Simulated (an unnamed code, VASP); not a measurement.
# Te2Mo: VASP beside the unnamed code, part 2 of 2

One calculation is typed for both programs; each brings its own data sets. How far apart do they land? The cell is taken from a series of runs on this material, whose earlier steps may have relaxed, scaled, displaced or heated it; both programs get it as it stands.

VASP 6.6.1 and the unnamed code.

So far: The starting structure; VASP: zone-centre phonons, PBEsol.

### 3. The unnamed code: zone-centre phonons, PBEsol

Level of this step: the unnamed code beside VASP: Kohn-Sham DFT, plane waves, PBEsol (unnamed code).

The unnamed code runs on its PAW soft_1 files.

The same cell, functional, mesh and smearing now go to the unnamed code, which takes its cutoff from its data sets.

Input file input.yaml:

```yaml
crystal:
  lattice:
    - [3.3610107705, 0.0, 0.0]
    - [-1.6805053853, 2.9107207097, 0.0]
    - [0.0, 0.0, 30.424]
  atoms:
    - { symbol: Mo, position: [0.0, 0.0, 0.328687878] }
    - { symbol: Te, position: [0.3333333333, 0.6666666667, 0.3909668739] }
    - { symbol: Te, position: [0.6666666667, 0.3333333333, 0.2664088821] }
  periodic: [true, true, false]
kpoints:
  mp_grid: { grid: [15, 15, 1] }
hamiltonian:
  xc: pbesol
  pseudopotentials: { kind: paw, paw: { folder: soft_1 }, xc_functional: pbe }
scf:
  occupations: { method: methfessel_paxton, width: 0.2 }
output:
  eigenvalues: true
phonons:
  method: dfpt
```

Started as:

```bash
$ dft run input.yaml --threads 4 --pin off --max-ram 16384MiB --backend cpu --events-out ev --progress --plain --runs-dir out
```

Numbers of over 12 decimals in the logs are rounded to 6 here.

The program printed:

```text
Warning: crystal.symmetry: narrowed to the stabiliser of the run's FFT grids — unitary ops 12 → 6. A phonons.method: dfpt run fills in the rows of the dynamical matrix that it does not solve by its symmetry operations, which is exact only for operations that map its FFT grids onto themselves: filled in by any other, the frequencies could depend on the order in which like atoms are typed, or, by more than the grids' own error, on where the crystal sits among the grids' points. Excluded: 6 operations. The run can therefore solve more perturbations, solve them on more k-points, or both, and cost more. [rest of the remark cut]
Engine: dft, aarch64-unknown-linux-gnu
Pseudopotentials: kind: paw
Pseudopotential: Mo, paw, valence charge 14, recommended cutoff 420 eV (normal), soft_1/Mo.paw
Pseudopotential: Te, paw, valence charge 16, recommended cutoff 420 eV (normal), soft_1/Te.paw
Functional definition: PBEsol
  exchange = pbesol_x
  correlation = pbesol_c
Crystal: 3 atoms, lattice volume = 297.637 Å³
Basis set: ecut = 420 eV, 5885 PW (Γ), exchange–correlation on 48×48×432 points (8 copies of the dense FFT grid, shifted against one another)
Bands: 28, of which v1, the nominal top of the filled ones, is band 23 counted from 1 (22 counted from 0)
Symmetry: 12 space group operations
k-points: 64 of 225 (irreducible under 2 space group operations, time reversal used)
Non-local potential: Mo, projectors of the file, l = 0: 3, l = 1: 2, l = 2: 2, l = 3: 1
Non-local potential: Te, projectors of the file, l = 0: 2, l = 1: 2, l = 2: 2, l = 3: 1
PAW form: soft (Blöchl's): semilocal exchange-correlation on the pseudo side does not see the compensation charge
PAW frozen core: Mo, regenerated for the run's functional, and the local potential with it (the file was generated under x = pbe(κ = 0.804, μ = 0.219515), c = pbe(β = 0.066725))
PAW frozen core: Te, regenerated for the run's functional, and the local potential with it (the file was generated under x = pbe(κ = 0.804, μ = 0.219515), c = pbe(β = 0.066725))
PAW one-centre angular grid: Mo, 590 points (default); XC on 64 Gauss nodes
PAW one-centre angular grid: Te, 590 points (default); XC on 64 Gauss nodes
Initial density: superposition of atomic densities (neutral atoms: chi_scale 0, normalization atom)
Initial wavefunctions: pseudopotential atomic-orbital guess
Functional: x = pbesol(κ = 0.804, μ = 0.123457), c = pbesol(β = 0.046)
SCF iter   1: F=—  HF=-18701.671861 eV  |F-HF|=—  |Δ(HF+E_count)|=         —  Δρ=2.32e-2  dr2=2.26e0  ethr=3.10e-3  ⟨swp⟩=15.9  Hψ=13853  notcnv=0
preconditioner: auto → LDOS  [insulator: Δε(μ)=0.154 eV  Ē_g=7.858 eV  σ=0.200 eV  W_gap=0.51  n_scr=18 (ndim 8)  ℏωp=9.1 eV  f_vac=0.733  D(μ)=0.45/eV (n_scr^D=4)  ε∞_Penn≈2.4  β→1.0]
SCF iter   2: F=—  HF=-18701.909793 eV  |F-HF|=—  |Δ(HF+E_count)|=   2.38e-1  S|Δr|=    0.00e0  Δρ=2.85e-2  dr2=3.69e0  ethr=3.10e-3  ⟨swp⟩=4.6  Hψ=5127  notcnv=0  defer=12
SCF iter   3: F=—  HF=-18700.957441 eV  |F-HF|=—  |Δ(HF+E_count)|=   9.52e-1  S|Δr|=    0.00e0  Δρ=2.07e-3  dr2=1.38e-2  ethr=3.10e-3  ⟨swp⟩=3.9  Hψ=5183  notcnv=0  defer=12
SCF iter   4: F=—  HF=-18700.955578 eV  |F-HF|=—  |Δ(HF+E_count)|=   1.86e-3  S|Δr|=    0.00e0  Δρ=1.27e-3  dr2=2.56e-2  ethr=2.99e-5  ⟨swp⟩=4.5  Hψ=5126  notcnv=0  defer=7
SCF iter   5: F=—  HF=-18700.952894 eV  |F-HF|=—  |Δ(HF+E_count)|=   2.68e-3  S|Δr|=    0.00e0  Δρ=2.02e-4  dr2=2.49e-4  ethr=2.99e-5  ⟨swp⟩=2.6  Hψ=2521  notcnv=0  defer=7
SCF iter   6: F=—  HF=-18700.952974 eV  |F-HF|=—  |Δ(HF+E_count)|=   8.04e-5  S|Δr|=    0.00e0  Δρ=1.00e-4  dr2=2.85e-5  ethr=5.41e-7  ⟨swp⟩=3.6  Hψ=4072  notcnv=0  defer=7
SCF iter   7: F=—  HF=-18700.952966 eV  |F-HF|=—  |Δ(HF+E_count)|=   8.61e-6  S|Δr|=    0.00e0  Δρ=2.83e-5  dr2=1.57e-6  ethr=6.20e-8  ⟨swp⟩=3.4  Hψ=3947  notcnv=0  defer=7
SCF iter   8: F=—  HF=-18700.952956 eV  |F-HF|=—  |Δ(HF+E_count)|=   9.45e-6  S|Δr|=    0.00e0  Δρ=1.14e-5  dr2=5.40e-7  ethr=3.41e-9  ⟨swp⟩=3.7  Hψ=4219  notcnv=0  defer=7
SCF iter   9: F=—  HF=-18700.952956 eV  |F-HF|=—  |Δ(HF+E_count)|=   6.76e-8  S|Δr|=    0.00e0  Δρ=1.57e-6  dr2=9.05e-9  ethr=1.17e-9  ⟨swp⟩=3.2  Hψ=4068  notcnv=0  defer=7
SCF iter  10: F=—  HF=-18700.952956 eV  |F-HF|=—  |Δ(HF+E_count)|=  4.33e-10  S|Δr|=    0.00e0  Δρ=5.67e-7  dr2=1.06e-9  ethr=1.97e-11  ⟨swp⟩=3.9  Hψ=4043  notcnv=0  defer=7
SCF iter  11: F=-18700.952956 eV  HF=-18700.952956 eV  |F-HF|=0.00e0  |Δ(HF+E_count)|=  1.20e-10  S|Δr|=    0.00e0  Δρ=4.40e-8  dr2=5.82e-12  ethr=1.00e-12  ⟨swp⟩=17.7  Hψ=18164  notcnv=0
SCF 1 converged in 11 iterations: F = -18700.952956 eV  dr2 = 5.82e-12
  greatest PAW one-centre occupation: 0.998 electrons in one spin orbital (limit 2), on the Mo atom at site 0 (counted from 0), in its partial waves of l = 0
DFPT response loops at Γ: preconditioner auto → none (partly filled bands, converged f_vac=0.738); β = 0.50; Broyden in place of MSR1
SCF converged after 11 iterations
Stability not checked: this state was not tested for a lower state beside it, because cold or Methfessel-Paxton smearing, or corrected tetrahedra, fill the levels in a way that the test cannot read (fill_not_monotonic; see scf.lower_state_search)
Free energy (F): -18700.952956 eV
Harris-Foulkes:  -18700.952956 eV  (|F-HF|=0.00e0)
Internal energy: -18700.961383 eV  (E = F + TS)
E sigma→0 (E₀):  -18700.955063 eV
Entropy (-TS):   0.008427 eV (2.809 meV/atom)
Fermi energy:    -4.257639 eV
--- Per-component energies (eV) ---
  E_band       = -1361.886585
  E_kinetic    = 771.078305
  E_local      = -115191.360528  (includes V_loc(G=0)·N_el)
  E_nonlocal   = 289.244078
  E_hartree    = 57074.657256
  E_xc         = -419.381999
  E_vxc        = -424.527950  (∫ρ·V_xc dr)
  E_paw        = -12343.106873  (= ΣΔE_a)
  E_vpaw       = -955.635194  (= ΣTr[D̂ρ^β])
  E_aug_tail   = 0.000217  (compensation charges beyond the density's cutoff)
  E_ewald      = 51116.949239
  E_core_change = 0.958922  (= ΣΔE_core)
  E_smearing   = 0.008427  (= −TS)
  E_closure    = 0.000000  (closes the sum)
  Σ components = -18700.952956   (vs F -18700.952956, Δ=0.00e0)
--- Band table (eV; the first three rows and the last of 64) ---
  k-point 0: bands = [... 19 lower, -6.4253, -5.9225, -4.8332, -4.8332, -2.1165, -2.1165, -0.6975 (-0.7000°), -0.4609, ... 1 higher]
  k-point 1: bands = [... 19 lower, -6.3781, -5.9070, -4.9456, -4.9139, -2.4991, -2.1208, -0.6690 (-0.6692°), -0.5999, ... 1 higher]
  k-point 2: bands = [... 19 lower, -6.3119, -5.9306, -5.3018, -5.0835, -3.1761, -2.1922, -1.6089 (-1.6089°), -0.5453, ... 1 higher]
  k-point 63: bands = [... 19 lower, -7.7891, -7.5376, -6.7568, -4.4798, -4.0827, -3.0249, -2.5971, -1.0571, ... 1 higher]
  ° read free of the cell's end (the report's vacuum.weakly_bound_levels)
--- Phonons (Γ-DFPT): 6 representative perturbations + reference, on 64 of 225 k-points (Σ response iterations 26) ---
  ASR residual: 9.559e-5 → 0.000e0 eV/Å²; symmetrization residual: 2.773e-5 eV/Å²
  The last average, over the group as it would stand without the narrowing to the FFT grids, took up to 5.770e-7 eV/Å² of the zone centre's force constants
  ASR residual per site (eV/Å²): 9.56e-5 5.65e-5 5.80e-5
  Γ frequencies (cm⁻¹): 0.00 0.00 0.00 112.81 112.81 166.86 185.67 185.67 247.20
  non-analytic LO–TO correction: not included (Born effective charges unavailable; polar crystals: no LO–TO splitting at Γ)
```

Wall time 1.9 min (4 threads of Arm Neoverse V1, shared host); peak memory 2 GiB.

### 4. Side by side

Known differences besides the potentials themselves: the unnamed code cuts the interaction across the vacuum, VASP repeats the sheet with a dipole correction (LDIPOL); the data sets hold 46 valence electrons in the unnamed code (on its PAW soft_1 files) and 26 in VASP; the cutoff is 420 eV in the unnamed code and 500 eV in VASP; the unnamed code makes its cores anew for this functional, VASP keeps those of its PBE data sets. Total energies have different zeros and are not compared.

The two programs side by side:

```
                              quantity  unnamed   VASP  difference
frequency 1 of the sorted lists (cm⁻¹)     0.0  -125.6      +125.6
```

That frequency is where the two lists differ most. Here are all the zone-centre modes by rising frequency (cm⁻¹; imaginary ones negative). Three are rigid translations and should lie at zero:

```
program                                                         modes
 unnamed      0.0, 0.0, 0.0, 112.8, 112.8, 166.9, 185.7, 185.7, 247.2
   VASP  -125.6, -0.1, -0.1, 112.8, 112.8, 167.5, 185.6, 185.6, 362.7
```

Not compared: the zone-centre modes one by one (VASP has an acoustic mode far from zero). Where the cell holds vacuum, a pressure given here is an average over it and none of the material.

### 5. Further runs

Further runs change the set-up of one program: the unnamed code's method, potentials or start, or VASP's data sets, cutoff or form of LDA. The table gives that difference for each run.

```
                                                           run  frequency 1 of the sorted lists (cm⁻¹)
                                                      as above                                     126
VASP with the data sets Mo and Te_sv_GW and a cutoff of 600 eV                                     378
```

### 6. What came out

| Property | Result |
| --- | --- |
| difference in frequency 1 of the sorted lists (zone-centre phonons, PBEsol) | 126 cm⁻¹ |

In words: The difference in frequency 1 of the sorted lists is 126 cm⁻¹ (zone-centre phonons, PBEsol). The data sets hold unlike numbers of valence electrons (46 in the unnamed code and 26 in VASP), so part of the differences may come from the potentials. Zone-centre phonons, PBEsol, VASP with the data sets Mo and Te_sv_GW and a cutoff of 600 eV: the difference in frequency 1 of the sorted lists goes from 126 to 378 cm⁻¹. How closely two codes agree says nothing of how well the functional describes the real material.

### A fault in the set-up: the dipole correction in a response run

The main run discussed here is shown in an earlier part, not in this one.

The input of VASP's phonon run of Te2Mo at PBEsol with ENCUT = 500 combines linear response (IBRION = 8) with the dipole correction (LDIPOL). VASP doesn't warn of that, but in this version the combination can spoil the modes that move atoms along the normal. The modes show it: a free slab can be moved in any direction at no cost, so three of them must be zero, yet only two lie within 10 cm⁻¹ of zero.

The rerun leaves the dipole correction out. Changes to INCAR:

```diff
-LDIPOL = .TRUE.
-IDIPOL = 3
-DIPOL = 0.5 0.5 0.329
-LVHAR = .TRUE.
-KPAR = 2
+KPAR = 4
```

KPAR shares the k points among the ranks. The runs side by side:

| run | LDIPOL |
| --- | --- |
| first run | on |
| rerun | off |
| finite displacements | on |

The modes in cm⁻¹, with imaginary ones negative and each column sorted, so that a row need not be the same vibration throughout:

| no. | first run | rerun | finite displacements | unnamed code, unchanged |
| --- | --- | --- | --- | --- |
| 1 | -125.6 | -0.1 | -0.1 | 0.0 |
| 2 | -0.1 | -0.1 | 0.0 | 0.0 |
| 3 | -0.1 | -0.1 | 0.0 | 0.0 |
| 4 | 112.8 | 112.8 | 112.8 | 112.8 |
| 5 | 112.8 | 112.8 | 112.8 | 112.8 |
| 6 | 167.5 | 167.4 | 167.3 | 166.9 |
| 7 | 185.6 | 185.6 | 185.6 | 185.7 |
| 8 | 185.6 | 185.6 | 185.6 | 185.7 |
| 9 | 362.7 | 248.1 | 248.1 | 247.2 |

Finite displacements (IBRION = 6) are an independent check, and do work with the dipole correction. Row by row, the rerun and that check differ by at most 0.1 cm⁻¹. The first run was on 2 MPI ranks of Intel Xeon 6975P-C (Granite Rapids), shared host. The new runs used another build of VASP 6.6.1, on 4 MPI ranks of AMD EPYC (Zen 5) in a virtual machine, shared host.

The same test was made on these other runs of the study (modes are numbered from the lowest):

| run | quantity | first | rerun |
| --- | --- | --- | --- |
| PBEsol phonon run, Mo + Te_sv_GW | mode 1 (cm⁻¹) | -377.8 | -1.6 |
|  | mode 9 (cm⁻¹) | 609.0 | 245.8 |

The run with the data sets Mo and Te_sv_GW had the dipole correction on too, so the difference in frequency given for it above doesn't measure what the data sets change. Row by row, its rerun and the unnamed code differ by at most 3.1 cm⁻¹.

Row by row, the first run and the rerun differ most at no. 1 (-125.6 against -0.1 cm⁻¹) and no. 9 (362.7 against 248.1 cm⁻¹). Row by row, the rerun and the unnamed code differ by at most 1.0 cm⁻¹. The new values replace the first ones. Whatever else rests on the first run is still printed as it gave it, and may be off too.

[Lines on the potential files, build, host, timing and source positions are cut from VASP's logs without a mark.]

[Logs are printed without paths, hosts, clocks, repeated set-up lines and the standing remarks that a program may print on its own settings, such as how far it seeks lower states.]

[Hosts, paths, dates, database ids (printed as entryN), source tags and the programs' standing remarks are cut or masked in the printed files.]

[VASP runs that did not converge can be left out without a line of their own.]
